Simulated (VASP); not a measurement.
**How smearing and precision settings change a VASP run on LaS**

Aim: find what the smearing and precision settings change for LaS, and what they cost. The series runs use LDA. The smearing tried: ISMEAR = -1, SIGMA = 0.01; ISMEAR = -1, SIGMA = 0.05; ISMEAR = -1, SIGMA = 0.1; ISMEAR = -1, SIGMA = 0.2; ISMEAR = -1, SIGMA = 0.5; ISMEAR = 1, SIGMA = 0.01; ISMEAR = 1, SIGMA = 0.05; ISMEAR = 1, SIGMA = 0.1; ISMEAR = 1, SIGMA = 0.2; ISMEAR = 1, SIGMA = 0.5; ISMEAR = -5. The precision settings tried: PREC = Low; PREC = Medium; PREC = Normal; PREC = Single; PREC = Accurate; LREAL = Auto; ADDGRID = .TRUE.; LASPH = .FALSE.. The start is a cell from a database of measured crystal structures.

Calculated with VASP 6.6.1; LDA; plane waves and PAW (La, S).

## 1. Set-up

It takes space group Fm-3m (No. 225, cubic). Conventional cell: a = 5.854 Å, b = 5.854 Å, c = 5.854 Å, α = 90.00°, β = 90.00°, γ = 90.00°. La has 6 S at 2.93 Å nearest. S has 6 La at 2.93 Å nearest. Farther neighbours and most contacts between anions are not listed.

Coordinates:

```
La S
1.0
     0.00000    2.92700    2.92700
     2.92700    0.00000    2.92700
     2.92700    2.92700    0.00000
La S
1 1
Cartesian
  0.0000 0.0000 0.0000
  2.9270 2.9270 2.9270
```

## 2. Smearing: ISMEAR = -1, SIGMA = 0.01

Smearing steadies the sum over the Fermi surface at the price of an entropy term. LDA, the lowest rung, knows the local density alone.

The input, INCAR:

```
SYSTEM = LaS
PREC = Accurate
ENCUT = 400
EDIFF = 1E-06
NELM = 100
ISMEAR = -1
SIGMA = 0.01
LREAL = .FALSE.
ALGO = Normal
GGA = CA
NBANDS = 14
LASPH = .TRUE.
LORBIT = 11
LWAVE = .FALSE.
LCHARG = .FALSE.
KPAR = 2
ISIF = 2
```

The input, POSCAR:

```
LaS
1.0
    0.0000000000      2.9270000000      2.9270000000
    2.9270000000      0.0000000000      2.9270000000
    2.9270000000      2.9270000000      0.0000000000
La S
1 1
Direct
    0.0000000000      0.0000000000      0.0000000000
    0.5000000000      0.5000000000      0.5000000000
```

The input, KPOINTS:

```
Automatic mesh
0
Gamma
6 6 6
0 0 0
```

The projector-augmented-wave data sets are La and S (PBE family, release 64).

The run is started by

```bash
> mpirun -np 2 vasp_std
```

The log of the run:

```text
[banner, memory and clock lines left out]
running    2 mpi-ranks, on    1 nodes
 distrk:  each k-point on    1 cores,    2 groups
 distr:  one band on    1 cores,    1 groups

 POSCAR found type information on POSCAR LaS
 POSCAR found :  2 types and       2 ions
|                                                                             |
|               ----> ADVICE to this user running VASP <----                  |
|                                                                             |
|     You enforced a specific xc type in the INCAR file but a different       |
|     [... a line on the potential file left out ...]
|     I HOPE YOU KNOW WHAT YOU ARE DOING!                                     |
|                                                                             |

 LDA part: xc-table for (Slater(with rela. corr.)+CA(PZ))
 , standard interpolation
 POSCAR, INCAR and KPOINTS ok, starting setup
 FFT: planning ... GRIDC
 FFT: planning ... GRID_SOFT
 FFT: planning ... GRID
 WAVECAR not read
 entering main loop
       N       E                     dE             d eps       ncg     rms          rms(c)
DAV:   1     0.129625288569E+03    0.12963E+03   -0.51582E+03   448   0.127E+03
DAV:   2     0.147254615468E+00   -0.12948E+03   -0.12331E+03   576   0.223E+02
DAV:   3    -0.141353629220E+02   -0.14283E+02   -0.13647E+02   656   0.103E+02
DAV:   4    -0.150052342057E+02   -0.86987E+00   -0.84649E+00   818   0.181E+01
DAV:   5    -0.150422441395E+02   -0.37010E-01   -0.36995E-01   662   0.342E+00    0.394E+00
DAV:   6    -0.148713459475E+02    0.17090E+00   -0.51141E-01   712   0.327E+00    0.272E+00
DAV:   7    -0.148524808545E+02    0.18865E-01   -0.91817E-02   812   0.200E+00    0.128E+00
DAV:   8    -0.148493084420E+02    0.31724E-02   -0.16149E-02   760   0.109E+00    0.206E-01
DAV:   9    -0.148487160798E+02    0.59236E-03   -0.44018E-03   770   0.547E-01    0.866E-02
DAV:  10    -0.148486962766E+02    0.19803E-04   -0.38771E-04   752   0.141E-01    0.239E-02
DAV:  11    -0.148486965771E+02   -0.30048E-06   -0.66093E-05   790   0.748E-02    0.177E-02
DAV:  12    -0.148486954873E+02    0.10898E-05   -0.67950E-06   738   0.256E-02    0.502E-03
DAV:  13    -0.148486954597E+02    0.27608E-07   -0.64746E-07   464   0.625E-03
   1 F= -.14848695E+02 E0= -.14848094E+02  d E =-.120303E-02
```

Wall time 3.4 s (2 MPI ranks of Intel Xeon 6975P-C (Granite Rapids), shared host); peak memory 0.27 GiB; 5.9 s of CPU time.

The logs omit lines about the potential files and the build; timing stands in the text.

From OUTCAR (step 2):

```text
ion  position               nearest neighbor table
   1  0.000  0.000  0.000-   2 2.93   2 2.93   2 2.93   2 2.93   2 2.93   2 2.93
   2  0.500  0.500  0.500-   1 2.93   1 2.93   1 2.93   1 2.93   1 2.93   1 2.93

  LATTYP: Found a face centered cubic cell.
 ALAT       =     5.8540000000

 Subroutine GETGRP returns: Found 48 space group operations
 (whereof 48 operations were pure point group operations)

The static configuration has the point symmetry O_h .

 Found     16 irreducible k-points:

   k-points           NKPTS =     16   k-points in BZ     NKDIM =     16   number of bands    NBANDS=     14

   dimension x,y,z NGX =    28 NGY =   28 NGZ =   28
   dimension x,y,z NGXF=    56 NGYF=   56 NGZF=   56

   ENCUT  =  400.0 eV  29.40 Ry    5.42 a.u.   6.75  6.75  6.75*2*pi/ulx,y,z

   NELECT =      17.0000    total number of electrons

 k-points in reciprocal lattice and weights: Automatic mesh
   0.00000000  0.00000000  0.00000000       0.005
   0.16666667  0.00000000  0.00000000       0.037
   0.33333333  0.00000000  0.00000000       0.037
   0.50000000  0.00000000  0.00000000       0.019
   0.16666667  0.16666667  0.00000000       0.028
   0.33333333  0.16666667  0.00000000       0.111
   0.50000000  0.16666667  0.00000000       0.111
  -0.33333333  0.16666667  0.00000000       0.111
  -0.16666667  0.16666667  0.00000000       0.056
[...]
-0.33333333  0.33333333  0.16666667       0.111
  -0.33333333  0.50000000  0.16666667       0.056

 average (electrostatic) potential at core
       1 -95.4627       2 -83.5637

 E-fermi :   8.7638

 k-point     1 :       0.0000    0.0000    0.0000
  band No.  band energies     occupation
    ...
      4      -7.8158      2.00000
      5      -5.1449      2.00000
      6       5.4375      2.00000
      7       5.4375      2.00000
      8       5.4375      2.00000
      9       8.8105      0.01857
     10       8.8105      0.01857
     11       8.8105      0.01857
     12       9.8055      0.00000
     13       9.8056      0.00000
    ...

 k-point     2 :       0.1667    0.0000    0.0000
  band No.  band energies     occupation
    ...
      5      -4.6717      2.00000
      6       4.6096      2.00000
      7       4.9364      2.00000
      8       4.9364      2.00000
      9       8.7584      1.26543
     10       9.1875      0.00000
     11       9.1875      0.00000
     12      10.2475      0.00000
     13      10.2475      0.00000
     14      10.3195      0.00000

 k-point     3 :       0.3333    0.0000    0.0000
  band No.  band energies     occupation
    ...
      4      -7.8605      2.00000
      5      -3.9238      2.00000
      6       3.4082      2.00000
      7       4.2200      2.00000
      8       4.2200      2.00000
      9       9.2000      0.00000
     10       9.9019      0.00000
     11       9.9019      0.00000
     12      10.4615      0.00000
     13      10.4615      0.00000
    ...

  Total       -1.1782094     -1.1782094     -1.1782094      0.0000000      0.0000000      0.0000000
  in kB      -37.6387248    -37.6387248    -37.6387248      0.0000000      0.0000000      0.0000000
  external PRESSURE =     -37.6387248 kB  Pullay stress =       0.0000000 kB

  energy-cutoff  :      400.00
  volume of cell :       50.15
      direct lattice vectors                 reciprocal lattice vectors
     0.000000000  2.927000000  2.927000000    -0.170823369  0.170823369  0.170823369
     2.927000000  0.000000000  2.927000000     0.170823369 -0.170823369  0.170823369
     2.927000000  2.927000000  0.000000000     0.170823369  0.170823369 -0.170823369

 POSITION                                       TOTAL-FORCE (eV/Angst)
 -----------------------------------------------------------------------------------
      0.00000      0.00000      0.00000        -0.000000     -0.000000     -0.000000
      2.92700      2.92700      2.92700         0.000000      0.000000      0.000000
 -----------------------------------------------------------------------------------
    total drift:                                0.000000      0.000000      0.000000

  FREE ENERGIE OF THE ION-ELECTRON SYSTEM (eV)
  ---------------------------------------------------
  free  energy   TOTEN  =       -14.8486954597 eV

  energy  without entropy=      -14.8474924316  energy(sigma->0) =      -14.84809395

 total charge
# of ion       s       p       d       f       tot
--------------------------------------------------
    1        2.031   5.619   0.744   0.183   8.577
    2        1.314   2.403   0.000   0.000   3.717
--------------------------------------------------
tot          3.344   8.023   0.744   0.183  12.294

[... 3 further parts left out ...]
```

This run has no spin polarisation. Its electron count is odd, so without a moment it is a metal by construction. The k-mesh is coarse for a metal. The PAW data sets were made with PBE, though LDA sets exist; this is a small mismatch.

Numbers from this step:

| Property | Result |
| --- | --- |
| SCF cycles | 13 |
| electrons | 17 |
| bands | 14 |
| irreducible k-points | 16 |
| symmetry operations | 48 |
| free energy (TOTEN) | -14.85 eV |
| energy at zero smearing | -14.85 eV |
| Fermi energy | 8.764 eV |
| pressure | -3.764 GPa |
| metallic | yes |

The series starts at -7.4240 eV an atom and -3.76 GPa, after 13 cycles in 3.4 s. The entropy term T·S comes to 0.60 meV an atom in size.

## 3. Smearing: ISMEAR = -1, SIGMA = 0.05

INCAR: that of step 2 with these lines changed.

```diff
@@ -6,3 +6,3 @@
 ISMEAR = -1
-SIGMA = 0.01
+SIGMA = 0.05
 LREAL = .FALSE.
```

POSCAR is that of step 2.

KPOINTS is that of step 2.

The run is started by

```bash
> mpirun -np 2 vasp_std
```

The log of the run:

```text
[banner, memory and clock lines left out]
running    2 mpi-ranks, on    1 nodes
[...]
[... a notice as in an earlier step ...]

 LDA part: xc-table for (Slater(with rela. corr.)+CA(PZ))
 , standard interpolation
 POSCAR, INCAR and KPOINTS ok, starting setup
[...]
entering main loop
       N       E                     dE             d eps       ncg     rms          rms(c)
DAV:   1     0.129614132649E+03    0.12961E+03   -0.51582E+03   448   0.127E+03
DAV:   2     0.121552735717E+00   -0.12949E+03   -0.12326E+03   576   0.223E+02
DAV:   3    -0.141435030645E+02   -0.14265E+02   -0.13743E+02   656   0.103E+02
DAV:   4    -0.150107363604E+02   -0.86723E+00   -0.82886E+00   818   0.181E+01
[...]
DAV:  11    -0.148543429363E+02   -0.97669E-07   -0.69550E-05   778   0.763E-02    0.175E-02
DAV:  12    -0.148543417452E+02    0.11911E-05   -0.76968E-06   738   0.267E-02    0.470E-03
DAV:  13    -0.148543417452E+02    0.25011E-11   -0.56620E-07   470   0.574E-03
   1 F= -.14854342E+02 E0= -.14850361E+02  d E =-.796211E-02
```

It took 3.4 s on 2 MPI ranks; peak memory 0.27 GiB.

Parts of OUTCAR (step 3):

```text
  Total       -1.1768114     -1.1768114     -1.1768114     -0.0000000     -0.0000000      0.0000000
  in kB      -37.5940652    -37.5940652    -37.5940652     -0.0000000     -0.0000000      0.0000000
  external PRESSURE =     -37.5940652 kB  Pullay stress =       0.0000000 kB

 POSITION                                       TOTAL-FORCE (eV/Angst)
 -----------------------------------------------------------------------------------
      0.00000      0.00000      0.00000        -0.000000      0.000000      0.000000
      2.92700      2.92700      2.92700         0.000000     -0.000000     -0.000000
 -----------------------------------------------------------------------------------
    total drift:                                0.000000      0.000000      0.000000

  FREE ENERGIE OF THE ION-ELECTRON SYSTEM (eV)
  ---------------------------------------------------
  free  energy   TOTEN  =       -14.8543417452 eV

  energy  without entropy=      -14.8463796336  energy(sigma->0) =      -14.85036069

[... 2 parts as in an earlier step ...]

[... 1 further part left out ...]
[key lines of the parts left out:]
E-fermi :   8.7444
```

Against the run before the energy at zero width moves by -1.13 meV an atom while the pressure stays within 0.01 GPa, after 13 cycles in 3.4 s. The entropy term T·S comes to 3.98 meV an atom in size.

## 4. Smearing: ISMEAR = -1, SIGMA = 0.1

INCAR: that of step 3 with these lines changed.

```diff
@@ -6,3 +6,3 @@
 ISMEAR = -1
-SIGMA = 0.05
+SIGMA = 0.1
 LREAL = .FALSE.
```

POSCAR is that of step 3.

KPOINTS is that of step 3.

The run is started by

```bash
> mpirun -np 2 vasp_std
```

The log of the run:

```text
[... set-up lines as in an earlier step ...]
 entering main loop
       N       E                     dE             d eps       ncg     rms          rms(c)
DAV:   1     0.129584059834E+03    0.12958E+03   -0.51582E+03   448   0.127E+03
DAV:   2     0.689633041081E-01   -0.12952E+03   -0.12324E+03   576   0.223E+02
DAV:   3    -0.141617915695E+02   -0.14231E+02   -0.13687E+02   656   0.103E+02
DAV:   4    -0.150208257612E+02   -0.85903E+00   -0.80735E+00   818   0.180E+01
[...]
DAV:  10    -0.148640561876E+02    0.23629E-04   -0.38492E-04   744   0.134E-01    0.228E-02
DAV:  11    -0.148640568498E+02   -0.66220E-06   -0.64225E-05   790   0.725E-02    0.186E-02
DAV:  12    -0.148640562232E+02    0.62660E-06   -0.45743E-06   702   0.196E-02
   1 F= -.14864056E+02 E0= -.14851873E+02  d E =-.243672E-01
```

Elapsed: 3.2 s, on 2 MPI ranks; peak memory 0.28 GiB.

From OUTCAR (step 4):

```text
  Total       -1.1685586     -1.1685586     -1.1685586     -0.0000000      0.0000000      0.0000000
  in kB      -37.3304222    -37.3304222    -37.3304222     -0.0000000      0.0000000      0.0000000
  external PRESSURE =     -37.3304222 kB  Pullay stress =       0.0000000 kB

  FREE ENERGIE OF THE ION-ELECTRON SYSTEM (eV)
  ---------------------------------------------------
  free  energy   TOTEN  =       -14.8640562232 eV

  energy  without entropy=      -14.8396890291  energy(sigma->0) =      -14.85187263

[... 3 parts as in an earlier step ...]

[... 1 further part left out ...]
[key lines of the parts left out:]
E-fermi :   8.6964
```

Against the run before the energy at zero width moves by -0.76 meV an atom and the pressure by +0.03 GPa, after 12 cycles in 3.2 s. The entropy term T·S comes to 12.18 meV an atom in size.

## 5. Smearing: ISMEAR = -1, SIGMA = 0.2

INCAR: that of step 4 with these lines changed.

```diff
@@ -6,3 +6,3 @@
 ISMEAR = -1
-SIGMA = 0.1
+SIGMA = 0.2
 LREAL = .FALSE.
```

POSCAR is that of step 4.

KPOINTS is that of step 4.

The run is started by

```bash
> mpirun -np 2 vasp_std
```

The log of the run:

```text
[... set-up lines as in an earlier step ...]
 entering main loop
       N       E                     dE             d eps       ncg     rms          rms(c)
DAV:   1     0.129451848882E+03    0.12945E+03   -0.51582E+03   448   0.127E+03
DAV:   2    -0.100878277175E+00   -0.12955E+03   -0.12326E+03   576   0.223E+02
DAV:   3    -0.142268014678E+02   -0.14126E+02   -0.13491E+02   656   0.103E+02
DAV:   4    -0.150639874566E+02   -0.83719E+00   -0.76624E+00   818   0.179E+01
[...]
DAV:  10    -0.149062287504E+02    0.23788E-04   -0.39780E-04   706   0.130E-01    0.271E-02
DAV:  11    -0.149062318437E+02   -0.30933E-05   -0.56803E-05   806   0.690E-02    0.179E-02
DAV:  12    -0.149062316472E+02    0.19644E-06   -0.52930E-06   698   0.160E-02
   1 F= -.14906232E+02 E0= -.14843672E+02  d E =-.125118E+00
```

It took 3.2 s on 2 MPI ranks; peak memory 0.26 GiB; 5.4 s of CPU time.

From OUTCAR (step 5):

```text
  Total       -1.0839658     -1.0839658     -1.0839658      0.0000000      0.0000000      0.0000000
  in kB      -34.6280471    -34.6280471    -34.6280471      0.0000000      0.0000000      0.0000000
  external PRESSURE =     -34.6280471 kB  Pullay stress =       0.0000000 kB

  FREE ENERGIE OF THE ION-ELECTRON SYSTEM (eV)
  ---------------------------------------------------
  free  energy   TOTEN  =       -14.9062316472 eV

  energy  without entropy=      -14.7811133516  energy(sigma->0) =      -14.84367250

[... 3 parts as in an earlier step ...]

[... 1 further part left out ...]
[key lines of the parts left out:]
E-fermi :   8.6251
```

Against the run before the energy at zero width moves by +4.10 meV an atom and the pressure by +0.27 GPa, after 12 cycles in 3.2 s. The entropy term T·S comes to 62.56 meV an atom in size.

## 6. Smearing: ISMEAR = 1, SIGMA = 0.01

INCAR: that of step 5 with these lines changed.

```diff
@@ -5,4 +5,4 @@
 NELM = 100
-ISMEAR = -1
-SIGMA = 0.2
+ISMEAR = 1
+SIGMA = 0.01
 LREAL = .FALSE.
```

POSCAR is that of step 5.

KPOINTS is that of step 5.

The run is started by

```bash
> mpirun -np 2 vasp_std
```

The log of the run:

```text
[... set-up lines as in an earlier step ...]
 entering main loop
       N       E                     dE             d eps       ncg     rms          rms(c)
DAV:   1     0.129625899354E+03    0.12963E+03   -0.51582E+03   448   0.127E+03
DAV:   2     0.150299041929E+00   -0.12948E+03   -0.12332E+03   576   0.223E+02
DAV:   3    -0.141341855134E+02   -0.14284E+02   -0.13564E+02   656   0.103E+02
DAV:   4    -0.150046453825E+02   -0.87046E+00   -0.84650E+00   818   0.181E+01
[...]
DAV:  10    -0.148478531883E+02    0.57468E-04   -0.53886E-04   658   0.136E-01    0.185E-02
DAV:  11    -0.148478583647E+02   -0.51764E-05   -0.10877E-04   806   0.109E-01    0.255E-02
DAV:  12    -0.148478579281E+02    0.43659E-06   -0.42636E-06   680   0.179E-02
   1 F= -.14847858E+02 E0= -.14847841E+02  d E =-.513157E-04
```

Elapsed: 3.2 s, on 2 MPI ranks; peak memory 0.27 GiB; 5.3 s of CPU time.

Parts of OUTCAR (step 6):

```text
  Total       -1.1832786     -1.1832786     -1.1832786      0.0000000      0.0000000     -0.0000000
  in kB      -37.8006653    -37.8006653    -37.8006653      0.0000000      0.0000000     -0.0000000
  external PRESSURE =     -37.8006653 kB  Pullay stress =       0.0000000 kB

  FREE ENERGIE OF THE ION-ELECTRON SYSTEM (eV)
  ---------------------------------------------------
  free  energy   TOTEN  =       -14.8478579281 eV

  energy  without entropy=      -14.8478066125  energy(sigma->0) =      -14.84784082

[... 3 parts as in an earlier step ...]

[... 1 further part left out ...]
[key lines of the parts left out:]
E-fermi :   8.7649
```

Against the first of the series the energy at zero width moves by +0.13 meV an atom and the pressure by -0.02 GPa, after 12 cycles in 3.2 s. The entropy term T·S comes to 0.03 meV an atom in size.

## 7. Smearing: ISMEAR = 1, SIGMA = 0.05

INCAR: that of step 6 with these lines changed.

```diff
@@ -6,3 +6,3 @@
 ISMEAR = 1
-SIGMA = 0.01
+SIGMA = 0.05
 LREAL = .FALSE.
```

POSCAR is that of step 6.

KPOINTS is that of step 6.

The run is started by

```bash
> mpirun -np 2 vasp_std
```

The log of the run:

```text
[... set-up lines as in an earlier step ...]
 entering main loop
       N       E                     dE             d eps       ncg     rms          rms(c)
DAV:   1     0.129625753659E+03    0.12963E+03   -0.51582E+03   448   0.127E+03
DAV:   2     0.147938858661E+00   -0.12948E+03   -0.12331E+03   576   0.223E+02
DAV:   3    -0.141353366678E+02   -0.14283E+02   -0.13675E+02   656   0.103E+02
DAV:   4    -0.150051065849E+02   -0.86977E+00   -0.84746E+00   818   0.181E+01
[...]
DAV:  11    -0.148486453029E+02   -0.19619E-06   -0.67727E-05   770   0.763E-02    0.172E-02
DAV:  12    -0.148486440265E+02    0.12764E-05   -0.83010E-06   738   0.281E-02    0.453E-03
DAV:  13    -0.148486440393E+02   -0.12762E-07   -0.56136E-07   452   0.549E-03
   1 F= -.14848644E+02 E0= -.14848255E+02  d E =-.116716E-02
```

Elapsed: 3.4 s, on 2 MPI ranks; peak memory 0.27 GiB; 5.9 s of CPU time.

OUTCAR, selected parts (step 7):

```text
  Total       -1.1777015     -1.1777015     -1.1777015     -0.0000000      0.0000000     -0.0000000
  in kB      -37.6224998    -37.6224998    -37.6224998     -0.0000000      0.0000000     -0.0000000
  external PRESSURE =     -37.6224998 kB  Pullay stress =       0.0000000 kB

  FREE ENERGIE OF THE ION-ELECTRON SYSTEM (eV)
  ---------------------------------------------------
  free  energy   TOTEN  =       -14.8486440393 eV

  energy  without entropy=      -14.8474768769  energy(sigma->0) =      -14.84825499

[... 3 parts as in an earlier step ...]

[... 1 further part left out ...]
[key lines of the parts left out:]
E-fermi :   8.7634
```

Against the run before the energy at zero width moves by -0.21 meV an atom and the pressure by +0.02 GPa, after 13 cycles in 3.4 s. The entropy term T·S comes to 0.58 meV an atom in size.

(Part 1 of 3 ends here.)

[Lines on the potential files, build, host, timing and source positions are cut from VASP's logs without a mark.]

[Logs are printed without paths, hosts, clocks, repeated set-up lines and the standing remarks that a program may print on its own settings, such as how far it seeks lower states.]

[Hosts, paths, dates, database ids (printed as entryN), source tags and the programs' standing remarks are cut or masked in the printed files.]
